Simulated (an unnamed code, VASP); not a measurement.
# Bi2Se3 (Paraguanajuatite): VASP beside the unnamed code, part 3 of 3

Wanted: the spread between two codes on one cell, functional and k mesh. The cell is taken from a series of VASP runs on this material, whose earlier steps may have relaxed, scaled or displaced it; both programs get it as it stands. Valence electrons are named where the data sets of a main pair hold unlike numbers.

VASP 6.6.1 and the unnamed code.

So far. Step 6 (unnamed code: electric field gradients, PBEsol): The run ends at a pressure of -0.02 GPa, with forces up to 0.019 eV/Å.

### Step 9. The unnamed code: band structure, PBEsol, spin-orbit coupling

Level of this step: the unnamed code beside VASP: Kohn-Sham DFT, plane waves, PBEsol, spin-orbit coupling (unnamed code).

The same cell, functional, mesh and smearing now go to the unnamed code, which takes its cutoff from its data sets.

The cell is taken from a series of VASP runs on this material, whose earlier steps may have relaxed, scaled or displaced it; both programs get it as it stands.

File input.yaml:

```yaml
crystal:
  lattice:
    - [2.0646299843, 1.1920146772, 9.5190895912]
    - [-2.0646299843, 1.1920146772, 9.5190895912]
    - [0.0, -2.3840293544, 9.5190895912]
  atoms:
    - { symbol: Bi, position: [0.4002354386, 0.4002354386, 0.4002354386] }
    - { symbol: Bi, position: [0.5997645614, 0.5997645614, 0.5997645614] }
    - { symbol: Se, position: [0.0, 0.0, 0.0] }
    - { symbol: Se, position: [0.2113660863, 0.2113660863, 0.2113660863] }
    - { symbol: Se, position: [0.7886339137, 0.7886339137, 0.7886339137] }
hamiltonian:
  xc: pbesol
  pseudopotentials: { kind: paw_fr }
magnetization:
  noncollinear: true
  spin_orbit: true
kpoints:
  mp_grid: { grid: [5, 5, 5] }
  band_path:
    path:
      - [0.0, 0.0, 0.0]
      - [0.13333, 0.0, 0.0]
      - [0.3, 0.0, 0.0]
      - [0.46667, 0.0, 0.0]
      - [0.5, 0.03542, -0.03542]
      - [0.5, 0.09446, -0.09446]
      - [0.5, 0.1535, -0.1535]
      - [0.77983, 0.5, 0.22017]
      - [0.6722, 0.5, 0.3278]
      - [0.56458, 0.5, 0.43542]
      - [0.46667, 0.46667, 0.46667]
      - [0.3, 0.3, 0.3]
      - [0.13333, 0.13333, 0.13333]
      - [0.0, 0.0, 0.0]
      - [0.11285, 0.0, -0.11285]
      - [0.20314, 0.0, -0.20314]
      - [0.31599, 0.0, -0.31599]
      - [0.62915, 0.37085, 0.0]
      - [0.57534, 0.42466, 0.0]
      - [0.52153, 0.47847, 0.0]
      - [0.52153, 0.52153, 0.02362]
      - [0.57534, 0.57534, 0.08266]
      - [0.62915, 0.62915, 0.1417]
      - [0.65068, 0.65068, 0.19865]
      - [0.59686, 0.59686, 0.30627]
      - [0.55381, 0.55381, 0.39237]
      - [0.54305, 0.54305, 0.4139]
      - [0.5, 0.0, 0.0]
      - [0.60763, 0.11285, 0.11285]
      - [0.71525, 0.22571, 0.22571]
      - [0.82288, 0.33856, 0.33856]
    npoints: 1
scf:
  occupations: { method: gaussian, width: 0.05 }
  n_extra_bands: 16
output:
  forces: true
  stress: true
  eigenvalues: true
```

Launch:

```console
$ dft run input.yaml --threads 2 --pin off --max-ram 4608MiB --backend cpu --events-out ev --progress --plain --runs-dir out
```

Numbers of over 12 decimals in the logs are rounded to 6 here.

Output:

```text
[...]
non-collinear run that drives no moment, with spin-orbit: no starting moment large enough to seed its density (crystal.atoms[].spin), no starting occupations that ask for one, no magnetisation constraint and no magnetic field, so the semilocal B_xc is pinned to zero
Crystal: 5 atoms, lattice volume = 140.563 Å³
[...]
k-point 1: bands = [... 74 lower, 7.9643, 7.9643, 8.4725, 8.4725, 9.8212, 9.8212, 10.3755, 10.3755, ... 12 higher]
  k-point 2: bands = [... 74 lower, 7.7902, 7.7902, 8.4979, 8.4979, 9.6062, 9.6062, 11.0361, 11.0361, ... 12 higher]
  k-point 18: bands = [... 74 lower, 7.8876, 7.8876, 8.7600, 8.7600, 9.4470, 9.4470, 10.7900, 10.7900, ... 12 higher]
[key lines of the parts left out:]
SCF converged after 9 iterations
Magnetization: |M| = 0.0000 μB,  M = (+0.0000, +0.0000, +0.0000) μB
Free energy (F): -40840.342759 eV
Fermi energy:    8.922905 eV
P = ⅓ Tr σ = 0.2599 GPa (2.599 kbar)
```

It took 71 s on 2 threads of Arm Neoverse V2, shared host; peak memory 0.98 GiB; 2.3 min of CPU time.

### Step 10. Differences

What differs besides the data sets and the points named for the pairs above, as far as they apply: spin-orbit coupling enters by fully relativistic files in the unnamed code and inside the spheres in VASP; the data sets hold 78 valence electrons in the unnamed code (on its fully relativistic PAW (standard-fr) files) and 48 in VASP. Total energies have different zeros and are not compared.

Both answers:

```csv
quantity,unnamed code,VASP,difference
pressure (GPa),0.26,0.23,+0.03
gap over the path points (eV),0.288,0.284,+0.004
```

Forces (eV/Å; atoms numbered as in POSCAR):

```csv
atom,"unnamed code x, y, z","VASP x, y, z"
Bi1,"0.000, 0.000, -0.060","0.000, 0.000, -0.059"
Bi2,"0.000, 0.000, 0.060","0.000, 0.000, 0.059"
Se3,"0.000, 0.000, 0.000","0.000, 0.000, 0.000"
Se4,"0.000, 0.000, -0.134","0.000, 0.000, -0.122"
Se5,"0.000, 0.000, 0.134","0.000, 0.000, 0.122"
```

Levels at points of the path, from each program's valence-band top (eV; 8 filled, then empty):

```csv
k (reciprocal lattice),unnamed code,VASP
0.000 0.000 0.000,-1.35 -1.35 -1.11 -1.11 -0.84 -0.84 -0.15 -0.15 0.29 0.29 1.47 1.47 1.48 1.48,-1.36 -1.36 -1.10 -1.10 -0.83 -0.83 -0.06 -0.06 0.28 0.28 1.47 1.47 1.58 1.58
0.133 0.000 0.000,-1.20 -1.20 -0.97 -0.97 -0.72 -0.72 -0.51 -0.51 1.01 1.01 1.27 1.27 2.30 2.30,-1.20 -1.20 -0.97 -0.97 -0.71 -0.71 -0.51 -0.51 1.08 1.08 1.38 1.38 2.29 2.29
0.300 0.000 0.000,-1.91 -1.91 -1.15 -1.15 -0.96 -0.96 -0.29 -0.29 0.94 0.94 2.08 2.08 2.56 2.56,-1.92 -1.92 -1.14 -1.14 -0.96 -0.96 -0.29 -0.29 1.01 1.01 2.13 2.13 2.58 2.58
0.467 0.000 0.000,-2.56 -2.56 -1.96 -1.96 -1.00 -1.00 -0.27 -0.27 0.76 0.76 2.23 2.23 2.84 2.84,-2.57 -2.57 -1.96 -1.96 -0.99 -0.99 -0.28 -0.28 0.81 0.81 2.23 2.23 2.92 2.92
0.500 0.035 -0.035,-2.36 -2.36 -1.97 -1.97 -1.31 -1.31 -0.51 -0.51 1.15 1.15 2.36 2.36 2.93 2.93,-2.37 -2.37 -1.97 -1.97 -1.31 -1.31 -0.51 -0.51 1.21 1.21 2.37 2.37 3.01 3.01
0.500 0.094 -0.094,-2.17 -2.17 -1.98 -1.98 -1.41 -1.41 -1.08 -1.08 2.19 2.19 2.40 2.40 3.38 3.38,-2.16 -2.16 -1.98 -1.98 -1.41 -1.41 -1.09 -1.09 2.27 2.27 2.48 2.48 3.39 3.39
0.500 0.153 -0.153,-2.49 -2.49 -1.81 -1.81 -0.94 -0.94 -0.68 -0.68 1.69 1.69 2.47 2.47 3.19 3.19,-2.49 -2.49 -1.81 -1.81 -0.94 -0.94 -0.68 -0.68 1.76 1.76 2.53 2.53 3.19 3.19
0.780 0.500 0.220,-2.12 -2.12 -1.45 -1.45 -0.80 -0.80 -0.33 -0.33 1.27 1.27 2.14 2.14 2.85 2.85,-2.11 -2.11 -1.45 -1.45 -0.79 -0.79 -0.33 -0.33 1.35 1.35 2.17 2.17 2.87 2.87
0.672 0.500 0.328,-1.55 -1.55 -1.38 -1.38 -0.96 -0.96 -0.76 -0.76 1.76 1.76 1.85 1.85 2.97 2.97,-1.54 -1.54 -1.38 -1.38 -0.97 -0.97 -0.77 -0.77 1.86 1.86 1.92 1.92 2.95 2.95
0.565 0.500 0.435,-1.32 -1.32 -1.21 -1.21 -0.44 -0.44 -0.17 -0.17 0.67 0.67 1.17 1.17 2.09 2.09,-1.31 -1.31 -1.21 -1.21 -0.44 -0.44 -0.15 -0.15 0.74 0.74 1.24 1.24 2.09 2.09
```

The forces differ by 4.2 meV/Å r.m.s., which is 8.4 % of the r.m.s. force of 0.050 eV/Å (both taken over all components). Among the levels compared at these points, filled levels agree within 91 meV and empty ones within 121 meV. The unnamed code's pressure holds a Pulay correction of 0.02 GPa; VASP's holds none.

### Step 11. What came out

```
largest difference of a filled level at the path points (band structure, PBEsol)                      : 11 meV
r.m.s. force difference (band structure, PBEsol)                                                      : 7.6 meV/Å
difference in Vzz at Bi1 (electric field gradients, PBEsol)                                           : -3.6 V/Å²
r.m.s. force difference (electric field gradients, PBEsol)                                            : 7.5 meV/Å
largest difference of a filled level at the path points (band structure, PBEsol, spin-orbit coupling) : 91 meV
```

**Reading.** The largest difference of a filled level at the path points is 91 meV (band structure, PBEsol, spin-orbit coupling), beyond the 80 meV picked in this series as the mark of a large difference. The data sets hold unlike numbers of valence electrons (78 in the unnamed code and 48 in VASP), so part of the differences may come from the potentials. 1 further pair of this series is not shown here. How closely two codes agree says nothing of how well the functional describes the real material.

[Lines on the potential files, build, host, timing and source positions are cut from VASP's logs without a mark.]

[Logs are printed without paths, hosts, clocks, repeated set-up lines and the standing remarks that a program may print on its own settings, such as how far it seeks lower states.]

[Hosts, paths, dates, database ids (printed as entryN), source tags and the programs' standing remarks are cut or masked in the printed files.]

[VASP runs that did not converge can be left out without a line of their own.]
